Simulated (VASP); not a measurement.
# Hf3SnS4 (P3m1) in VASP: notebook

Runs on Hf3SnS4. Level: PBE. Tasks: single point.

Everything below comes from runs of VASP 6.6.1. Logs are shortened: lines on timing, memory, paths and dates and some standing lists are left out, and cuts for length are marked.

## 1. The crystal as given

The structure is trigonal, space group P3m1 (No. 156). The conventional cell has a = 3.611 Å, b = 3.611 Å, c = 17.495 Å, α = 90.00°, β = 90.00°, γ = 120.00°. Around Hf (site symmetry 3m) lie 6 S at 2.55 Å. Hf (site symmetry 3m) is surrounded by 3 S at 2.50 Å. Around Hf (site symmetry 3m) lie 3 S at 2.50 Å. Sn (site symmetry 3m) has 6 Hf at 3.03 to 3.04 Å as nearest neighbours. S (site symmetry 3m) has 3 Hf at 2.55 Å as nearest neighbours. S (site symmetry 3m) has 3 Hf at 2.55 Å as nearest neighbours. S (site symmetry 3m) is surrounded by 3 Hf at 2.50 Å. S (site symmetry 3m) has 3 Hf at 2.50 Å as nearest neighbours.

The cell was built by a generator and needn't be a form met in nature.

## 2. Single point, PBE

Input file INCAR:

```
SYSTEM = Hf3SnS4
PREC = Normal
ENCUT = 520
EDIFF = 1E-5
ISMEAR = 0
SIGMA = 0.15
LREAL = Auto
LASPH = .TRUE.
NELM = 80
ALGO = Fast
ISIF = 2
LWAVE = .FALSE.
LCHARG = .FALSE.
GGA = PE
```

Input file KPOINTS:

```
Automatic mesh
0
G
  7 7 2
  0 0 0
```

Input file POSCAR:

```
Hf3SnS4
1.0
    3.6112710000      0.0000000000      0.0000000000
   -1.8056350000      3.1274520000      0.0000000000
    0.0000000000      0.0000000000     17.4954300000
Hf Sn S
3 1 4
Direct
    0.6666670000      0.3333330000      0.0007190000
    0.3333330000      0.6666670000      0.3735390000
    0.3333330000      0.6666670000      0.6256300000
    0.0000000000      0.0000000000      0.4996010000
    0.0000000000      0.0000000000      0.9171600000
    0.3333330000      0.6666670000      0.0841890000
    0.6666670000      0.3333330000      0.2946190000
    0.6666670000      0.3333330000      0.7045710000
```

Potentials or basis: VASP PAW PBE potentials, release 64 (Hf_pv, Sn_d, S).

Launch:

```sh
> cat potpaw_PBE.64/Hf_pv/POTCAR potpaw_PBE.64/Sn_d/POTCAR potpaw_PBE.64/S/POTCAR > POTCAR
> mpirun -np 1 vasp_std > vasp.out
```

OUTCAR:

```text
SYSTEM = Hf3SnS4
   PREC = Normal
   ENCUT = 520
   EDIFF = 1E-5
   ISMEAR = 0
   LREAL = Auto
   LASPH = .TRUE.
   NELM = 80
   ISIF = 2
   GGA = PE

 ion  position               nearest neighbor table
   1  0.667  0.333  0.001-   6 2.55   6 2.55   6 2.55   5 2.55   5 2.55   5 2.55
   2  0.333  0.667  0.374-   7 2.50   7 2.50   7 2.50   4 3.04   4 3.04   4 3.04
   3  0.333  0.667  0.626-   8 2.50   8 2.50   8 2.50   4 3.03   4 3.03   4 3.03
   4  0.000  0.000  0.500-   3 3.03   3 3.03   3 3.03   2 3.04   2 3.04   2 3.04
   5  0.000  0.000  0.917-   1 2.55   1 2.55   1 2.55
   6  0.333  0.667  0.084-   1 2.55   1 2.55   1 2.55
   7  0.667  0.333  0.295-   2 2.50   2 2.50   2 2.50
   8  0.667  0.333  0.705-   3 2.50   3 2.50   3 2.50

  LATTYP: Found a hexagonal cell.
 ALAT       =     3.6112710000
 C/A-ratio  =     4.8446738004

  Lattice vectors:

 A1 = (   3.6112710000,   0.0000000000,   0.0000000000)
 A2 = (  -1.8056350000,   3.1274520000,   0.0000000000)
 A3 = (   0.0000000000,   0.0000000000,  17.4954300000)

Analysis of symmetry for initial positions (statically):
=====================================================================
 Subroutine PRICEL returns:
 Original cell was already a primitive cell.

 Routine SETGRP: Setting up the symmetry group for a
 hexagonal supercell.

 Subroutine GETGRP returns: Found  6 space group operations
 (whereof  6 operations were pure point group operations)
 out of a pool of 24 trial point group operations.

The static configuration has the point symmetry C_3v.

Analysis of symmetry for dynamics (positions and initial velocities):
=====================================================================
 Subroutine PRICEL returns:
 Original cell was already a primitive cell.

 Routine SETGRP: Setting up the symmetry group for a
 hexagonal supercell.

 Subroutine GETGRP returns: Found  6 space group operations
 (whereof  6 operations were pure point group operations)
 out of a pool of 24 trial point group operations.

The dynamic configuration has the point symmetry C_3v.

 Subroutine INISYM returns: Found  6 space group operations
 (whereof  6 operations are pure point group operations),
 and found     1 'primitive' translations

----------------------------------------------------------------------------------------

                                     Primitive cell

[... 99 lines left out ...]
   ISIF   =      2    stress and relaxation
   ISYM   =      2    0-nonsym 1-usesym 2-fastsym
   POTIM  = 0.5000    time-step for ionic-motion
   TEBEG  =    0.0;   TEEND  =   0.0 temperature during run
   PSTRESS=    0.0 pullay stress
   NELECT =      68.0000    total number of electrons
   NUPDOWN=      -1.0000    fix difference up-down
   EMIN   =  10.00;   EMAX   =-10.00  energy-range for DOS
   EFERMI =   0.00;   METHOD = LEGACY
   ISMEAR =     0;   SIGMA  =   0.15  broadening in eV -4-tet -1-fermi 0-gaus
   EFERMI_NEDOS =   21; number of points for ismear=-14 and -15
   IALGO  =     68    algorithm
   IMIX   =      4    mixing-type and parameters
     AMIX     =   0.40;   BMIX     =  1.00
     AMIX_MAG =   1.60;   BMIX_MAG =  1.00
  volume/ion in A,a.u.               =      24.70       166.68
  Fermi-wavevector in a.u.,A,eV,Ry     =   1.147236  2.167961 17.907307  1.316150
  Thomas-Fermi vector in A             =   2.283917
   LORBIT       =      0    0 simple, 1 ext, 2 COOP (PROOUT), +10 PAW based schemes
   GGA     = PE    functional components
   LHFCALC =     F    Hartree Fock is set to
   AEXX    =    0.0000 exact exchange contribution
   IVDW    =     0    specifies the selected vdW correction
   LEPSILON=     F    determine dielectric tensor
   LRPA    =     F    only Hartree local field effects (RPA)
 non-spin polarized calculation
 RMM-DIIS sequential band-by-band and
 Gauss-broadening in eV      SIGMA  =   0.15
  energy-cutoff  :      520.00
  volume of cell :      197.59
 maximum number of plane-waves:      5370
   NGX = 13   NGY = 13   NGZ = 65

 number of electron      68.0000007 magnetization

 Free energy of the ion-electron system (eV)
  ---------------------------------------------------
  ext. energy  EPLUGINS =         0.00000000
  ---------------------------------------------------
  free energy    TOTEN  =       -59.92124833 eV

  energy without entropy =      -59.84910510  energy(sigma->0) =      -59.88517671

 E-fermi :   4.3101     XC(G=0):  -9.4243

 val. band max:        4.3055802310   @ k =   0.2857   0.1429   0.5000
 cond. band min:       4.3159907070   @ k =   0.4286  -0.0000   0.0000
 fundamental gap:      0.0104104761
 Fermi energy:         4.3101465653

 k-point     1 :       0.0000    0.0000    0.0000
  band No.  band energies     occupation
      1     -27.4069      2.00000
      2     -27.2986      2.00000
      3     -27.2985      2.00000
      4     -27.1803      2.00000
      5     -27.1713      2.00000
      6     -27.0926      2.00000
[... 677 lines left out ...]
     39       6.5185      0.00000
     40       6.7697      0.00000

------------------------ aborting loop because EDIFF is reached ----------------------------------------

  FORCE on cell =-STRESS in cart. coord.  units (eV):
  Direction    XX          YY          ZZ          XY          YZ          ZX
  --------------------------------------------------------------------------------------
  -------------------------------------------------------------------------------------
  Total        0.0192668      0.0192668     -0.1384133      0.0000000      0.0000000      0.0000000
  in kB        0.1562231      0.1562231     -1.1223108      0.0000000      0.0000000      0.0000000
  external PRESSURE =      -0.2699549 kB  Pullay stress =       0.0000000 kB

 VOLUME and BASIS-vectors are now :
 -----------------------------------------------------------------------------
  energy-cutoff  :      520.00
  volume of cell :      197.59
      direct lattice vectors                 reciprocal lattice vectors
     3.611271000  0.000000000  0.000000000     0.276910816  0.159874512  0.000000000
    -1.805635000  3.127452000  0.000000000     0.000000000  0.319749112  0.000000000
     0.000000000  0.000000000 17.495430000     0.000000000  0.000000000  0.057157783

 POSITION                                       TOTAL-FORCE (eV/Angst)
 -----------------------------------------------------------------------------------
      1.80564      1.04248      0.01258        -0.000000     -0.000000      0.019994
     -0.00000      2.08497      6.53523        -0.000000      0.000000     -0.034284
     -0.00000      2.08497     10.94567        -0.000000      0.000000      0.017382
      0.00000      0.00000      8.74073         0.000000     -0.000000     -0.002446
      0.00000      0.00000     16.04611        -0.000000      0.000000      0.021158
     -0.00000      2.08497      1.47292         0.000000     -0.000000     -0.012834
      1.80564      1.04248      5.15449        -0.000000      0.000000      0.015616
      1.80564      1.04248     12.32677         0.000000     -0.000000     -0.024587
 -----------------------------------------------------------------------------------
    total drift:                               -0.000395      0.000226     -0.031769

  FREE ENERGIE OF THE ION-ELECTRON SYSTEM (eV)
  ---------------------------------------------------
  free  energy   TOTEN  =       -59.9212483261 eV

  energy  without entropy=      -59.8491051009  energy(sigma->0) =      -59.88517671
```

OSZICAR:

```text
N       E                     dE             d eps       ncg     rms          rms(c)
DAV:   1     0.557521546114E+03    0.55752E+03   -0.33492E+04  1296   0.175E+03
[... 12 lines left out ...]
RMM:  14    -0.599217895589E+02    0.17952E-02   -0.18331E-02  1902   0.337E-01    0.542E-01
RMM:  15    -0.599214017845E+02    0.38777E-03   -0.10933E-03  1613   0.131E-01    0.425E-01
RMM:  16    -0.599212871580E+02    0.11463E-03   -0.39458E-04  1678   0.628E-02    0.312E-01
RMM:  17    -0.599212196978E+02    0.67460E-04   -0.17856E-04  1549   0.417E-02    0.224E-01
RMM:  18    -0.599212987352E+02   -0.79037E-04   -0.17180E-03  2023   0.103E-01    0.229E-01
RMM:  19    -0.599212572254E+02    0.41510E-04   -0.88876E-05  1393   0.398E-02    0.206E-01
RMM:  20    -0.599212483261E+02    0.88993E-05   -0.19031E-05   982   0.160E-02
   1 F= -.59921248E+02 E0= -.59885177E+02  d E =-.721432E-01
```

stdout:

```text
POSCAR found type information on POSCAR HfSnS
 POSCAR found :  3 types and       8 ions
 scaLAPACK will be used
 -----------------------------------------------------------------------------
|                                                                             |
|                                                                             |
|     You have a (more or less) 'small supercell' and for smaller cells       |
|     it is recommended to use the reciprocal-space projection scheme!        |
|     The real-space optimization is not efficient for small cells and it     |
|     is also less accurate ...                                               |
|     Therefore, set LREAL=.FALSE. in the INCAR file.                         |
|                                                                             |
 -----------------------------------------------------------------------------

 LDA part: xc-table for (Slater+PW92), standard interpolation
 POSCAR, INCAR and KPOINTS ok, starting setup
 FFT: planning ... GRIDC
 FFT: planning ... GRID_SOFT
 FFT: planning ... GRID
 WAVECAR not read
 entering main loop
```

It took 45 s on 1 thread of Intel Xeon 6975P-C (Granite Rapids), shared host; peak memory 0.23 GiB.

What came out:

```yaml
Free_energy: -59.9212 eV
Pressure: 0.0 GPa
Largest_force: 0.034 eV/Å
Band_gap_on_the_k_mesh: none (metal or under the smearing width)
```

Forces on the atoms (eV/Å):
```
Hf   0.000  0.000  0.020
Hf   0.000  0.000 -0.034
Hf   0.000  0.000  0.017
Sn   0.000  0.000 -0.002
S    0.000  0.000  0.021
S    0.000  0.000 -0.013
S    0.000  0.000  0.016
S    0.000  0.000 -0.025
```

Stress tensor (GPa, compression positive):
```
 0.02  0.00  0.00
 0.00  0.02  0.00
 0.00  0.00 -0.11
```

Caveat: this functional lacks dispersion, which binds the layers, so the pressure and a relaxed spacing across them are unreliable.

## 3. Single point, PBE

This run uses another cell than the first one, of 25.04 Å³/atom, 1.014 times its volume.

INCAR is that of step 2.

KPOINTS is that of step 2.

Input file POSCAR:

```
Hf3SnS4
1.0
    3.6105610000      0.0000000000      0.0000000000
   -1.8052810000      3.1268380000      0.0000000000
    0.0000000000      0.0000000000     17.7426700000
Hf Sn S
3 1 4
Direct
    0.0000000000      0.0000000000      0.0000000000
    0.6666670000      0.3333330000      0.6249570000
    0.3333330000      0.6666670000      0.3750430000
    0.0000000000      0.0000000000      0.5000000000
    0.6666670000      0.3333330000      0.9176350000
    0.3333330000      0.6666670000      0.0823650000
    0.3333330000      0.6666670000      0.7025830000
    0.6666670000      0.3333330000      0.2974170000
```

Potentials or basis: VASP PAW PBE potentials, release 64 (Hf_pv, Sn_d, S).

Launch:

```sh
> cat potpaw_PBE.64/Hf_pv/POTCAR potpaw_PBE.64/Sn_d/POTCAR potpaw_PBE.64/S/POTCAR > POTCAR
> mpirun -np 1 vasp_std > vasp.out
```

OUTCAR:

```text
SYSTEM = Hf3SnS4
   PREC = Normal
   ENCUT = 520
   EDIFF = 1E-5
   ISMEAR = 0
   LREAL = Auto
   LASPH = .TRUE.
   NELM = 80
   ISIF = 2
   GGA = PE

 ion  position               nearest neighbor table
   1  0.000  0.000  0.000-   5 2.55   6 2.55   5 2.55   6 2.55   5 2.55   6 2.55
   2  0.667  0.333  0.625-   7 2.50   7 2.50   7 2.50   4 3.04   4 3.04   4 3.04
   3  0.333  0.667  0.375-   8 2.50   8 2.50   8 2.50   4 3.04   4 3.04   4 3.04
   4  0.000  0.000  0.500-   2 3.04   3 3.04   2 3.04   3 3.04   2 3.04   3 3.04
   5  0.667  0.333  0.918-   1 2.55   1 2.55   1 2.55
   6  0.333  0.667  0.082-   1 2.55   1 2.55   1 2.55
   7  0.333  0.667  0.703-   2 2.50   2 2.50   2 2.50
   8  0.667  0.333  0.297-   3 2.50   3 2.50   3 2.50

  LATTYP: Found a hexagonal cell.
 ALAT       =     3.6105610000
 C/A-ratio  =     4.9141033762

  Lattice vectors:

 A1 = (   3.6105610000,   0.0000000000,   0.0000000000)
 A2 = (  -1.8052810000,   3.1268380000,   0.0000000000)
 A3 = (   0.0000000000,   0.0000000000,  17.7426700000)

Analysis of symmetry for initial positions (statically):
=====================================================================
 Subroutine PRICEL returns:
 Original cell was already a primitive cell.

 Routine SETGRP: Setting up the symmetry group for a
 hexagonal supercell.

 Subroutine GETGRP returns: Found 12 space group operations
 (whereof 12 operations were pure point group operations)
 out of a pool of 24 trial point group operations.

The static configuration has the point symmetry D_3d.

Analysis of symmetry for dynamics (positions and initial velocities):
=====================================================================
 Subroutine PRICEL returns:
 Original cell was already a primitive cell.

 Routine SETGRP: Setting up the symmetry group for a
 hexagonal supercell.

 Subroutine GETGRP returns: Found 12 space group operations
 (whereof 12 operations were pure point group operations)
 out of a pool of 24 trial point group operations.
[... 129 lines left out ...]
   GGA     = PE    functional components
   LHFCALC =     F    Hartree Fock is set to
   AEXX    =    0.0000 exact exchange contribution
   IVDW    =     0    specifies the selected vdW correction
   LEPSILON=     F    determine dielectric tensor
   LRPA    =     F    only Hartree local field effects (RPA)
 non-spin polarized calculation
 RMM-DIIS sequential band-by-band and
 Gauss-broadening in eV      SIGMA  =   0.15
  energy-cutoff  :      520.00
  volume of cell :      200.31
 maximum number of plane-waves:      5422
   NGX = 13   NGY = 13   NGZ = 65

 number of electron      68.0000023 magnetization

 Free energy of the ion-electron system (eV)
  ---------------------------------------------------
  ext. energy  EPLUGINS =         0.00000000
  ---------------------------------------------------
  free energy    TOTEN  =       -59.75151390 eV

  energy without entropy =      -59.69704079  energy(sigma->0) =      -59.72427735

 E-fermi :   4.2838     XC(G=0):  -9.3340

 val. band max:        4.1989290895   @ k =   0.4286  -0.0000   0.5000
 cond. band min:       4.2986542475   @ k =   0.2857  -0.0000   0.0000
 fundamental gap:      0.0997251580
 Fermi energy:         4.2837554392

 k-point     1 :       0.0000    0.0000    0.0000
  band No.  band energies     occupation
      1     -27.4556      2.00000
      2     -27.3921      2.00000
      3     -27.3861      2.00000
      4     -27.3478      2.00000
      5     -27.3478      2.00000
      6     -27.2817      2.00000
[... 677 lines left out ...]
     39       6.1964      0.00000
     40       6.4784      0.00000

------------------------ aborting loop because EDIFF is reached ----------------------------------------

  FORCE on cell =-STRESS in cart. coord.  units (eV):
  Direction    XX          YY          ZZ          XY          YZ          ZX
  --------------------------------------------------------------------------------------
  -------------------------------------------------------------------------------------
  Total        0.0876266      0.0876267      0.1061286     -0.0000000      0.0000000      0.0000000
  in kB        0.7008865      0.7008867      0.8488753     -0.0000001      0.0000000      0.0000000
  external PRESSURE =       0.7502162 kB  Pullay stress =       0.0000000 kB

 VOLUME and BASIS-vectors are now :
 -----------------------------------------------------------------------------
  energy-cutoff  :      520.00
  volume of cell :      200.31
      direct lattice vectors                 reciprocal lattice vectors
     3.610561000  0.000000000  0.000000000     0.276965269  0.159905994  0.000000000
    -1.805281000  3.126838000  0.000000000     0.000000000  0.319811899  0.000000000
     0.000000000  0.000000000 17.742670000     0.000000000  0.000000000  0.056361303

 POSITION                                       TOTAL-FORCE (eV/Angst)
 -----------------------------------------------------------------------------------
      0.00000      0.00000      0.00000        -0.000000      0.000000     -0.000000
      1.80528      1.04228     11.08841         0.000000      0.000000      0.034157
     -0.00000      2.08456      6.65426        -0.000000      0.000000     -0.034157
      0.00000      0.00000      8.87134        -0.000000      0.000000     -0.000000
      1.80528      1.04228     16.28129        -0.000000      0.000000     -0.002444
     -0.00000      2.08456      1.46138         0.000000     -0.000000      0.002444
     -0.00000      2.08456     12.46570         0.000000      0.000000     -0.023538
      1.80528      1.04228      5.27697        -0.000000     -0.000000      0.023538
 -----------------------------------------------------------------------------------
    total drift:                                0.000000     -0.000000      0.000000

  FREE ENERGIE OF THE ION-ELECTRON SYSTEM (eV)
  ---------------------------------------------------
  free  energy   TOTEN  =       -59.7515139026 eV

  energy  without entropy=      -59.6970407891  energy(sigma->0) =      -59.72427735
```

OSZICAR:

```text
N       E                     dE             d eps       ncg     rms          rms(c)
DAV:   1     0.560551730512E+03    0.56055E+03   -0.33300E+04  1304   0.173E+03
[... 12 lines left out ...]
RMM:  14    -0.597645447497E+02   -0.93555E-02   -0.58643E-02  2024   0.585E-01    0.160E+00
RMM:  15    -0.597529873897E+02    0.11557E-01   -0.56169E-03  1534   0.247E-01    0.105E+00
RMM:  16    -0.597521797715E+02    0.80762E-03   -0.22548E-03  1584   0.132E-01    0.722E-01
RMM:  17    -0.597516918895E+02    0.48788E-03   -0.19729E-03  1796   0.115E-01    0.344E-01
RMM:  18    -0.597514525397E+02    0.23935E-03   -0.37020E-03  1914   0.127E-01    0.210E-01
RMM:  19    -0.597515158215E+02   -0.63282E-04   -0.37892E-04  1592   0.537E-02    0.285E-01
RMM:  20    -0.597515139026E+02    0.19189E-05   -0.43987E-05  1150   0.231E-02
   1 F= -.59751514E+02 E0= -.59724277E+02  d E =-.544731E-01
```

Run time: 45 s. Hardware: 1 thread of Intel Xeon 6975P-C (Granite Rapids), shared host; peak memory 0.24 GiB.

What came out:

```
Free energy            : -59.7515 eV
Pressure               : 0.1 GPa
Largest force          : 0.034 eV/Å
Band gap on the k mesh : none (metal or under the smearing width)
```

Forces on the atoms (eV/Å):
```
Hf   0.000  0.000  0.000
Hf   0.000  0.000  0.034
Hf   0.000  0.000 -0.034
Sn   0.000  0.000  0.000
S    0.000  0.000 -0.002
S    0.000  0.000  0.002
S    0.000  0.000 -0.024
S    0.000  0.000  0.024
```

Caveat: this functional lacks dispersion, which binds the layers, so the pressure and a relaxed spacing across them are unreliable. Spin-orbit coupling is left out, which matters for the levels of Hf.

The «fundamental gap» in VASP's log is the distance between the sampled levels on either side of the Fermi energy, which even a metal has on a finite mesh.

A closer look at the VASP input:

There is a warning in the output of the VASP runs behind these results:

```
You have a (more or less) 'small supercell' and for smaller cells
it is recommended to use the reciprocal-space projection scheme!
The real-space optimization is not efficient for small cells and it
is also less accurate ...
Therefore, set LREAL=.FALSE. in the INCAR file.
```

LREAL evaluates the projectors on a real-space grid. That approximation is meant to save time in large cells, and LREAL = .FALSE. avoids its error.

The runs in the next table were repeated with the change shown and all else as before. The warning no longer appears.

| run | change | quantity | first run | second run |
| --- | --- | --- | --- | --- |
| Hf3SnS4, PBE, 7×7×2 mesh, input cell of 25.04 Å³ per atom | LREAL Auto → .FALSE. | energy per atom, σ → 0 (eV) | -7.4655 | -7.4647 |
| Hf3SnS4, PBE, 7×7×2 mesh, input cell of 24.70 Å³ per atom | LREAL Auto → .FALSE. | energy per atom, σ → 0 (eV) | -7.4856 | -7.4850 |

The values in the table hardly move, which could only be known by checking.

All runs used VASP 6.6.1, the later ones in a build with local bug fixes. The second runs took 63 s to 98 s each on one core of an Intel Xeon, on a shared host.
